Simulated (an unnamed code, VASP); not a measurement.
# InSe in two plane-wave programs, part 2 of 2

Aim: how closely do two programs agree when they are given the same cell, functional and k mesh? The cell is taken from a series of runs on this material, whose earlier steps may have relaxed, scaled, displaced or heated it; both programs get it as it stands.

VASP 6.6.1 and the unnamed code.

So far: The structure; VASP: zone-centre phonons, PBEsol.

## 2. VASP: zone-centre phonons, PBEsol (continued)

Level of this step: PBEsol; plane waves and PAW (In_d, Se) (VASP).

Numbers of over 12 decimals in the logs are rounded to 6 here.

Parts of OUTCAR (step 2):

```text
ion  position               nearest neighbor table
   1  0.336  0.672  0.363-   3 2.66   3 2.66   3 2.68   2 2.78
   2  0.336  0.672  0.282-   4 2.66   4 2.66   4 2.68   1 2.78
   3  0.664  0.328  0.399-   1 2.66   1 2.66   1 2.68
   4  0.664  0.328  0.246-   2 2.66   2 2.66   2 2.68

  LATTYP: Found a base centered orthorhombic cell.
 ALAT       =     3.9960860633
 B/A-ratio  =     1.8186533480
 C/A-ratio  =     8.5333397379

 Subroutine GETGRP returns: Found  4 space group operations
 (whereof  2 operations were pure point group operations)

The static configuration has the point symmetry C_1h.
 The point group associated with its full space group is C_2v.

 Found     25 irreducible k-points:

   k-points           NKPTS =     25   k-points in BZ     NKDIM =     25   number of bands    NBANDS=     25

   dimension x,y,z NGX =    30 NGY =   30 NGZ =  250
   dimension x,y,z NGXF=    60 NGYF=   60 NGZF=  500

   ENCUT  =  500.0 eV  36.75 Ry    6.06 a.u.   7.29  7.56 62.17*2*pi/ulx,y,z

   NELECT =      38.0000    total number of electrons

 k-points in reciprocal lattice and weights: Automatic mesh
   0.00000000  0.00000000  0.00000000       0.012
   0.11111111 -0.00000000  0.00000000       0.049
   0.22222222  0.00000000  0.00000000       0.049
   0.33333333 -0.00000000  0.00000000       0.049
   0.44444444  0.00000000  0.00000000       0.049
   0.00000000  0.11111111  0.00000000       0.025
   0.11111111  0.11111111  0.00000000       0.049
   0.22222222  0.11111111  0.00000000       0.049
   0.33333333  0.11111111  0.00000000       0.049
[...]
0.00000000  0.44444444  0.00000000       0.025
   0.11111111  0.44444444  0.00000000       0.025

 dipolmoment           0.000000      0.000000      0.000000 electrons x Angstroem

 average (electrostatic) potential at core
       1-104.0585       2-104.0585       3 -61.0439       4 -61.0439

  Total       -0.5214471     -2.1757936      0.0205764      0.0000000      0.0000000      0.0000000
  in kB       -1.6872420     -7.0401970      0.0665788      0.0000000      0.0000000      0.0000000
  external PRESSURE =      -2.8869534 kB  Pullay stress =       0.0000000 kB

  energy-cutoff  :      500.00
  volume of cell :      495.16
      direct lattice vectors                 reciprocal lattice vectors
     3.996086063  0.000000000  0.000000000     0.250244861  0.137598988  0.000000000
    -1.998043032  3.633747649  0.000000000     0.000000000  0.275197976  0.000000000
     0.000000000  0.000000000 34.099960000     0.000000000  0.000000000  0.029325548

 POSITION                                       TOTAL-FORCE (eV/Angst)
 -----------------------------------------------------------------------------------
     -0.00000      2.44149     12.38975        -0.000000      0.000865     -0.019283
     -0.00000      2.44149      9.61025        -0.000000      0.000865      0.019283
      1.99804      1.19226     13.61606         0.000000     -0.000865      0.018641
      1.99804      1.19226      8.38394         0.000000     -0.000865     -0.018641
 -----------------------------------------------------------------------------------
    total drift:                                0.000000      0.001179      0.000037

 Eigenvectors and eigenvalues of the dynamical matrix
 ----------------------------------------------------

   1 f  =    6.510631 THz    40.907502 2PiTHz  217.171281 cm-1    26.925795 meV
             X         Y         Z           dx          dy          dz
     -0.000000  2.441486 12.389755     0.000000   -0.034847    0.599449
     -0.000000  2.441486  9.610245     0.000000   -0.034847   -0.599449
      1.998043  1.192262 13.616057    -0.000000    0.042001   -0.371057
      1.998043  1.192262  8.383943    -0.000000    0.042001    0.371057

   2 f  =    5.818673 THz    36.559801 2PiTHz  194.090041 cm-1    24.064087 meV
             X         Y         Z           dx          dy          dz
     -0.000000  2.441486 12.389755     0.000000   -0.046162    0.161532
     -0.000000  2.441486  9.610245    -0.000000    0.046162    0.161532
      1.998043  1.192262 13.616057    -0.000000    0.062106   -0.684046
      1.998043  1.192262  8.383943     0.000000   -0.062106   -0.684046

   3 f  =    5.076525 THz    31.896746 2PiTHz  169.334642 cm-1    20.994810 meV
             X         Y         Z           dx          dy          dz
     -0.000000  2.441486 12.389755     0.451592   -0.000000   -0.000000
     -0.000000  2.441486  9.610245     0.451592   -0.000000    0.000000
      1.998043  1.192262 13.616057    -0.544118    0.000000    0.000000
      1.998043  1.192262  8.383943    -0.544118    0.000000   -0.000000

   4 f  =    4.990085 THz    31.353627 2PiTHz  166.451308 cm-1    20.637323 meV
             X         Y         Z           dx          dy          dz
     -0.000000  2.441486 12.389755     0.000000    0.450252    0.055095
     -0.000000  2.441486  9.610245     0.000000    0.450252   -0.055095
      1.998043  1.192262 13.616057    -0.000000   -0.542239   -0.014655
      1.998043  1.192262  8.383943    -0.000000   -0.542239    0.014655

   5 f  =    4.962413 THz    31.179762 2PiTHz  165.528290 cm-1    20.522883 meV
             X         Y         Z           dx          dy          dz
     -0.000000  2.441486 12.389755     0.437718   -0.000000   -0.000000
     -0.000000  2.441486  9.610245    -0.437718    0.000000   -0.000000
      1.998043  1.192262 13.616057    -0.555340    0.000000    0.000000
      1.998043  1.192262  8.383943     0.555340   -0.000000    0.000000

   6 f  =    4.850258 THz    30.475067 2PiTHz  161.787177 cm-1    20.059044 meV
             X         Y         Z           dx          dy          dz
     -0.000000  2.441486 12.389755    -0.000000   -0.430590   -0.005801
     -0.000000  2.441486  9.610245     0.000000    0.430590   -0.005801
      1.998043  1.192262 13.616057     0.000000    0.555389    0.078113
      1.998043  1.192262  8.383943    -0.000000   -0.555389    0.078113

   7 f  =    3.099639 THz    19.475606 2PiTHz  103.392825 cm-1    12.819071 meV
             X         Y         Z           dx          dy          dz
     -0.000000  2.441486 12.389755     0.000000    0.010882   -0.370980
     -0.000000  2.441486  9.610245     0.000000    0.010882    0.370980
      1.998043  1.192262 13.616057    -0.000000   -0.012394   -0.601749
      1.998043  1.192262  8.383943    -0.000000   -0.012394    0.601749

   8 f  =    1.115910 THz     7.011467 2PiTHz   37.222740 cm-1     4.615029 meV
             X         Y         Z           dx          dy          dz
     -0.000000  2.441486 12.389755     0.000000   -0.558927    0.000763
     -0.000000  2.441486  9.610245    -0.000000    0.558927    0.000763
      1.998043  1.192262 13.616057     0.000000   -0.433125   -0.001426
      1.998043  1.192262  8.383943    -0.000000    0.433125   -0.001426

   9 f  =    1.079373 THz     6.781899 2PiTHz   36.004001 cm-1     4.463925 meV
             X         Y         Z           dx          dy          dz
     -0.000000  2.441486 12.389755     0.555340    0.000000   -0.000000
     -0.000000  2.441486  9.610245    -0.555340   -0.000000   -0.000000
      1.998043  1.192262 13.616057     0.437718    0.000000    0.000000
      1.998043  1.192262  8.383943    -0.437718   -0.000000    0.000000

  10 f/i=    0.002058 THz     0.012931 2PiTHz    0.068648 cm-1     0.008511 meV
             X         Y         Z           dx          dy          dz
     -0.000000  2.441486 12.389755     0.544118   -0.000000   -0.000000
     -0.000000  2.441486  9.610245     0.544118   -0.000000    0.000000
      1.998043  1.192262 13.616057     0.451592   -0.000000   -0.000000
      1.998043  1.192262  8.383943     0.451592   -0.000000    0.000000

  11 f/i=    0.003806 THz     0.023914 2PiTHz    0.126955 cm-1     0.015740 meV
             X         Y         Z           dx          dy          dz
     -0.000000  2.441486 12.389755    -0.000000   -0.544004   -0.000219
     -0.000000  2.441486  9.610245    -0.000000   -0.544004    0.000219
      1.998043  1.192262 13.616057    -0.000000   -0.451730   -0.000399
      1.998043  1.192262  8.383943    -0.000000   -0.451730    0.000399

  12 f/i=    2.892864 THz    18.176398 2PiTHz   96.495541 cm-1    11.963917 meV
             X         Y         Z           dx          dy          dz
     -0.000000  2.441486 12.389755     0.000000   -0.007823   -0.688384
     -0.000000  2.441486  9.610245    -0.000000    0.007823   -0.688384
      1.998043  1.192262 13.616057    -0.000000    0.009414   -0.161174
      1.998043  1.192262  8.383943     0.000000   -0.009414   -0.161174

 ELASTIC MODULI CONTR FROM IONIC RELAXATION (kBar)
 Direction    XX          YY          ZZ          XY          YZ          ZX
 --------------------------------------------------------------------------------
 XX        -109.4323    -76.9731   -139.4531      0.0000      0.0000     -0.0000
 YY         -76.9731   -108.6522   -143.4495      0.0000      0.0000     -0.0000
 ZZ        -139.4531   -143.4495   -328.9335      0.0000     -0.0000     -0.0000
 XY           0.0000      0.0000      0.0000    -20.4222     -0.0000     -0.0000
 YZ           0.0000     -0.0000     -0.0000     -0.0000    -65.5058      0.0000
 ZX          -0.0000     -0.0000     -0.0000      0.0000      0.0000    -78.3493
 --------------------------------------------------------------------------------

 vacuum level on the upper side and lower side of the slab         2.186         2.186
```

The gap is read on the k-mesh alone, so it is an upper bound where the band edges lie off the mesh. Energies printed during the response cycles are not total energies of the cell. The PAW data sets were made with PBE, which is usual practice but a small mismatch for other functionals.

## 3. The unnamed code: zone-centre phonons, PBEsol

The unnamed code runs on its PAW soft_1 files.

The same cell, functional and mesh now go to the unnamed code, which takes its cutoff from its data sets.

Input file input.yaml:

```yaml
crystal:
  lattice:
    - [3.9960860633, 0.0, 0.0]
    - [-1.9980430317, 3.633747649, 0.0]
    - [0.0, 0.0, 34.09996]
  atoms:
    - { symbol: In, position: [0.3359459547, 0.6718919095, 0.3633363464] }
    - { symbol: In, position: [0.3359459547, 0.6718919095, 0.2818257007] }
    - { symbol: Se, position: [0.6640540453, 0.3281080905, 0.3992983161] }
    - { symbol: Se, position: [0.6640540453, 0.3281080905, 0.245863731] }
  periodic: [true, true, false]
kpoints:
  mp_grid: { grid: [9, 9, 1] }
hamiltonian:
  xc: pbesol
  pseudopotentials: { kind: paw, paw: { folder: soft_1 }, xc_functional: pbe }
scf:
  occupations: { method: fixed }
output:
  eigenvalues: true
phonons:
  method: dfpt
```

Run with:

```bash
$ dft run input.yaml --threads 4 --pin off --max-ram 16384MiB --backend cpu --events-out ev --progress --plain --runs-dir out
```

What it wrote:

```text
Warning: crystal.symmetry: narrowed to the stabiliser of the run's FFT grids — unitary ops 4 → 2. A phonons.method: dfpt run fills in the rows of the dynamical matrix that it does not solve by its symmetry operations, which is exact only for operations that map its FFT grids onto themselves: filled in by any other, the frequencies could depend on the order in which like atoms are typed, or, by more than the grids' own error, on where the crystal sits among the grids' points. Excluded: 2 operations. The run can therefore solve more perturbations, solve them on more k-points, or both, and cost more. [rest of the remark cut]
Engine: dft, aarch64-unknown-linux-gnu
Pseudopotentials: kind: paw
Pseudopotential: In, paw, valence charge 13, recommended cutoff 420 eV (normal), soft_1/In.paw
Pseudopotential: Se, paw, valence charge 16, recommended cutoff 420 eV (normal), soft_1/Se.paw
Functional definition: PBEsol
  exchange = pbesol_x
  correlation = pbesol_c
Crystal: 4 atoms, lattice volume = 495.158 Å³
Basis set: ecut = 420 eV, 9635 PW (Γ), exchange–correlation on 60×60×480 points (8 copies of the dense FFT grid, shifted against one another)
Bands: 35, of which v1, the nominal top of the filled ones, is band 29 counted from 1 (28 counted from 0)
Symmetry: 4 space group operations
k-points: 25 of 81 (irreducible under 2 space group operations, time reversal used)
Non-local potential: In, projectors of the file, l = 0: 2, l = 1: 2, l = 2: 2, l = 3: 1
Non-local potential: Se, projectors of the file, l = 0: 2, l = 1: 2, l = 2: 3, l = 3: 1
PAW form: soft (Blöchl's): semilocal exchange-correlation on the pseudo side does not see the compensation charge
PAW frozen core: In, regenerated for the run's functional, and the local potential with it (the file was generated under x = pbe(κ = 0.804, μ = 0.219515), c = pbe(β = 0.066725))
PAW frozen core: Se, regenerated for the run's functional, and the local potential with it (the file was generated under x = pbe(κ = 0.804, μ = 0.219515), c = pbe(β = 0.066725))
PAW one-centre angular grid: In, 590 points (default); XC on 64 Gauss nodes
PAW one-centre angular grid: Se, 590 points (default); XC on 64 Gauss nodes
Initial density: superposition of atomic densities (neutral atoms: chi_scale 0, normalization atom)
Initial wavefunctions: pseudopotential atomic-orbital guess
Functional: x = pbesol(κ = 0.804, μ = 0.123457), c = pbesol(β = 0.046)
iter 1 solved again at ethr=3.05e-3 eV; its pass at ethr=3.10e-3 eV (dr2=1.77e0 eV) is discarded
SCF iter   1: F=—  HF=-21901.690500 eV  |F-HF|=—  |Δ(HF+E_count)|=         —  Δρ=1.40e-2  dr2=1.79e0  ethr=3.05e-3  ⟨swp⟩=1.0  Hψ=4652  notcnv=0  defer=87
preconditioner: auto → Resta (q_TF=auto, 1.908 Å⁻¹)  ε∞=1.6  [insulator: Δε(μ)=1.353 eV  Ē_g=13.478 eV  n_scr=66 (ndim 8)  ℏωp=10.3 eV  f_vac=0.736  ε∞_Penn≈1.6  vacuum switching on, ρ_ref=1.3e-2 e/Å³]
SCF iter   2: F=—  HF=-21901.286771 eV  |F-HF|=—  |Δ(HF+E_count)|=   4.04e-1  Δρ=7.14e-3  dr2=5.14e-1  ethr=3.05e-3  ⟨swp⟩=4.2  Hψ=1709  notcnv=0  defer=99
SCF iter   3: F=—  HF=-21901.220754 eV  |F-HF|=—  |Δ(HF+E_count)|=   6.60e-2  Δρ=3.90e-3  dr2=1.38e-1  ethr=8.86e-4  ⟨swp⟩=4.2  Hψ=1725  notcnv=0  defer=100
SCF iter   4: F=—  HF=-21901.202600 eV  |F-HF|=—  |Δ(HF+E_count)|=   1.82e-2  Δρ=1.61e-3  dr2=1.43e-2  ethr=2.38e-4  ⟨swp⟩=3.4  Hψ=1390  notcnv=0  defer=100
SCF iter   5: F=—  HF=-21901.201131 eV  |F-HF|=—  |Δ(HF+E_count)|=   1.47e-3  Δρ=3.70e-4  dr2=6.77e-4  ethr=2.47e-5  ⟨swp⟩=2.5  Hψ=1238  notcnv=0  defer=100
SCF iter   6: F=—  HF=-21901.201325 eV  |F-HF|=—  |Δ(HF+E_count)|=   1.94e-4  Δρ=1.04e-4  dr2=3.91e-5  ethr=1.17e-6  ⟨swp⟩=3.4  Hψ=2043  notcnv=0  defer=100
SCF iter   7: F=—  HF=-21901.201332 eV  |F-HF|=—  |Δ(HF+E_count)|=   7.12e-6  Δρ=3.03e-5  dr2=2.73e-6  ethr=6.75e-8  ⟨swp⟩=2.4  Hψ=1424  notcnv=0  defer=100
SCF iter   8: F=—  HF=-21901.201294 eV  |F-HF|=—  |Δ(HF+E_count)|=   3.80e-5  Δρ=6.23e-6  dr2=2.21e-7  ethr=4.71e-9  ⟨swp⟩=3.0  Hψ=1768  notcnv=0  defer=100
SCF iter   9: F=—  HF=-21901.201294 eV  |F-HF|=—  |Δ(HF+E_count)|=   1.03e-7  Δρ=2.30e-6  dr2=1.65e-8  ethr=3.82e-10  ⟨swp⟩=3.0  Hψ=1826  notcnv=0  defer=100
SCF iter  10: F=—  HF=-21901.201294 eV  |F-HF|=—  |Δ(HF+E_count)|=  6.11e-10  Δρ=5.23e-7  dr2=1.50e-9  ethr=2.84e-11  ⟨swp⟩=2.8  Hψ=1654  notcnv=0  defer=100
SCF iter  11: F=—  HF=-21901.201294 eV  |F-HF|=—  |Δ(HF+E_count)|=  1.53e-10  Δρ=1.26e-7  dr2=1.13e-10  ethr=2.59e-12  ⟨swp⟩=3.4  Hψ=1982  notcnv=0  defer=100
SCF iter  12: F=-21901.201294 eV  HF=-21901.201294 eV  |F-HF|=3.27e-11  |Δ(HF+E_count)|=  3.64e-12  Δρ=3.86e-8  dr2=2.50e-11  ethr=1.00e-12  ⟨swp⟩=24.8  Hψ=7949  notcnv=0
SCF 1 converged in 12 iterations: F = -21901.201294 eV  dr2 = 2.50e-11
  greatest PAW one-centre occupation: 1.000 electrons in one spin orbital (limit 2), on the Se atom at site 3 (counted from 0), in its partial waves of l = 2
DFPT response loops at Γ: preconditioner auto → none (the input reference at scf.mixing.eps_inf says where Resta's filter doesn't serve); β = 0.50; Broyden in place of MSR1
SCF converged after 12 iterations
Free energy (F): -21901.201294 eV
Harris-Foulkes:  -21901.201294 eV  (|F-HF|=3.27e-11)
Internal energy: -21901.201294 eV  (E = F + TS)
E sigma→0 (E₀):  -21901.201294 eV
Fermi energy:    -5.866873 eV
--- Per-component energies (eV) ---
  E_band       = -1637.642699
  E_kinetic    = 657.057483
  E_local      = -133906.487737  (includes V_loc(G=0)·N_el)
  E_nonlocal   = -48.204704
  E_hartree    = 66475.687751
  E_xc         = -450.897711
  E_vxc        = -357.708739  (∫ρ·V_xc dr)
  E_paw        = -12448.921471  (= ΣΔE_a)
  E_vpaw       = -933.673291  (= ΣTr[D̂ρ^β])
  E_aug_tail   = -0.000480  (compensation charges beyond the density's cutoff)
  E_ewald      = 57818.076865
  E_core_change = 2.488711  (= ΣΔE_core)
  E_smearing   = -0.000000  (= −TS)
  E_closure    = -0.000000  (closes the sum)
  Σ components = -21901.201294   (vs F -21901.201294, Δ=0.00e0)
--- Band table (eV; the first three rows and the last of 25) ---
  k-point 0: bands = [... 25 lower, -6.7029, -6.5047, -6.4266, -5.9581, -4.6810, -3.5174, -1.3273 (-1.3273°), -1.0592 (-1.0592°), ... 2 higher]
  k-point 1: bands = [... 25 lower, -7.2480, -6.6345, -6.5395, -5.8906, -4.0612, -2.8907, -1.8805, -0.9204 (-0.9204°), ... 2 higher]
  k-point 2: bands = [... 25 lower, -7.7011, -6.9309, -6.8010, -5.9751, -3.3645, -2.9236, -1.6020, -1.0826 (-1.0826°), ... 2 higher]
  k-point 24: bands = [... 25 lower, -8.3084, -8.1189, -7.4126, -6.3768, -3.0352, -3.0258, -1.9618, -0.8482, ... 2 higher]
  ° read free of the cell's end (the report's vacuum.weakly_bound_levels)
--- Phonons (Γ-DFPT): 12 representative perturbations + reference, on 25 of 81 k-points (Σ response iterations 44) ---
  ASR residual: 1.102e-4 → 0.000e0 eV/Å²; symmetrization residual: 3.396e-5 eV/Å²
  The last average, over the group as it would stand without the narrowing to the FFT grids, took up to 1.251e-5 eV/Å² of the zone centre's force constants
  ASR residual per site (eV/Å²): 1.90e-5 2.83e-5 8.55e-5 1.10e-4
  Γ frequencies (cm⁻¹): 0.00 0.00 0.00 35.52 36.80 103.12 161.03 165.10 165.97 168.90 187.77 216.71
  non-analytic LO–TO correction: not included (Born effective charges unavailable; polar crystals: no LO–TO splitting at Γ)
```

Elapsed: 3 min, on 4 threads of Arm Neoverse V1, shared host; peak memory 2 GiB.

## 4. Comparison

Known differences besides the potentials themselves: fixed occupations in the unnamed code, narrow Gaussian smearing in VASP; the unnamed code cuts the interaction across the vacuum, VASP repeats the sheet with a dipole correction (LDIPOL); the data sets hold 58 valence electrons in the unnamed code (on its PAW soft_1 files) and 38 in VASP; the cutoff is 420 eV in the unnamed code and 500 eV in VASP; the unnamed code makes its cores anew for this functional, VASP keeps those of its PBE data sets. Total energies have different zeros and are not compared.

Both answers:

```
                              quantity  unnamed  VASP  difference
frequency 1 of the sorted lists (cm⁻¹)     0.0  -96.5       +96.5
```

That frequency is where the two lists differ most. Here are all the zone-centre modes by rising frequency (cm⁻¹; imaginary ones negative). Three are rigid translations and should lie at zero:

```
program                                                                           modes
 unnamed     0.0, 0.0, 0.0, 35.5, 36.8, 103.1, 161.0, 165.1, 166.0, 168.9, 187.8, 216.7
   VASP  -96.5, -0.1, -0.1, 36.0, 37.2, 103.4, 161.8, 165.5, 166.5, 169.3, 194.1, 217.2
```

Not compared: the zone-centre modes one by one (VASP has an acoustic mode far from zero). Where the cell holds vacuum, a pressure given here is an average over it and none of the material.

## 5. Results

| Property | Result |
| --- | --- |
| difference in frequency 1 of the sorted lists (zone-centre phonons, PBEsol) | 96 cm⁻¹ |

What this shows: The difference in frequency 1 of the sorted lists is 96 cm⁻¹ (zone-centre phonons, PBEsol). The data sets hold unlike numbers of valence electrons (58 in the unnamed code and 38 in VASP), so part of the differences may come from the potentials. What causes the difference of the zone-centre phonons, PBEsol pair stays open here. Such differences can come from data sets, numerical settings and the points named under the comparisons, not from the functional's error against experiment.

## Going back: the dipole correction in a response run

The input of VASP's phonon run of InSe at PBEsol combines linear response (IBRION = 8) with the dipole correction (LDIPOL). VASP doesn't warn of that, but in this version the combination can spoil the modes that move atoms along the normal. The modes show it: a free slab can be moved in any direction at no cost, so three of them must be zero, yet only two lie within 10 cm⁻¹ of zero.

The rerun leaves the dipole correction out. Changes to INCAR:

```diff
-LDIPOL = .TRUE.
-IDIPOL = 3
-DIPOL = 0.5 0.5 0.323
-LVHAR = .TRUE.
-KPAR = 2
+KPAR = 8
```

KPAR shares the k points among the ranks. The runs side by side:

| run | LDIPOL |
| --- | --- |
| first run | on |
| rerun | off |
| finite displacements | on |

The modes in cm⁻¹, with imaginary ones negative and each column sorted, so that a row need not be the same vibration throughout:

| no. | first run | rerun | finite displacements | unnamed code, unchanged |
| --- | --- | --- | --- | --- |
| 1 | -96.5 | -0.2 | -0.1 | 0.0 |
| 2 | -0.1 | -0.1 | -0.1 | 0.0 |
| 3 | -0.1 | -0.1 | 0.0 | 0.0 |
| 4 | 36.0 | 36.0 | 35.7 | 35.5 |
| 5 | 37.2 | 37.2 | 37.0 | 36.8 |
| 6 | 103.4 | 103.3 | 103.2 | 103.1 |
| 7 | 161.8 | 161.5 | 161.5 | 161.0 |
| 8 | 165.5 | 165.5 | 165.5 | 165.1 |
| 9 | 166.5 | 166.5 | 166.4 | 166.0 |
| 10 | 169.3 | 169.3 | 169.3 | 168.9 |
| 11 | 194.1 | 187.9 | 188.1 | 187.8 |
| 12 | 217.2 | 217.2 | 217.1 | 216.7 |

Finite displacements (IBRION = 6) are an independent check, and do work with the dipole correction. Row by row, the rerun and that check differ by at most 0.3 cm⁻¹. The first run was on 2 MPI ranks of Intel Xeon Platinum 8259CL at 2.50GHz (Skylake/Cascade Lake), shared host. The new runs used another build of VASP 6.6.1, on 8 MPI ranks of AMD EPYC (Zen 4) in a virtual machine, shared host.

Row by row, the first run and the rerun differ most at no. 1 (-96.5 against -0.2 cm⁻¹) and no. 11 (194.1 against 187.9 cm⁻¹). Row by row, the rerun and the unnamed code differ by at most 0.6 cm⁻¹. These values supersede the first ones. Other numbers and conclusions above still rest on the first settings, and may be off too.

[Lines on the potential files, build, host, timing and source positions are cut from VASP's logs without a mark.]

[Logs are printed without paths, hosts, clocks, repeated set-up lines and the standing remarks that a program may print on its own settings, such as how far it seeks lower states.]

[Hosts, paths, dates, database ids (printed as entryN), source tags and the programs' standing remarks are cut or masked in the printed files.]

[VASP runs that did not converge can be left out without a line of their own.]
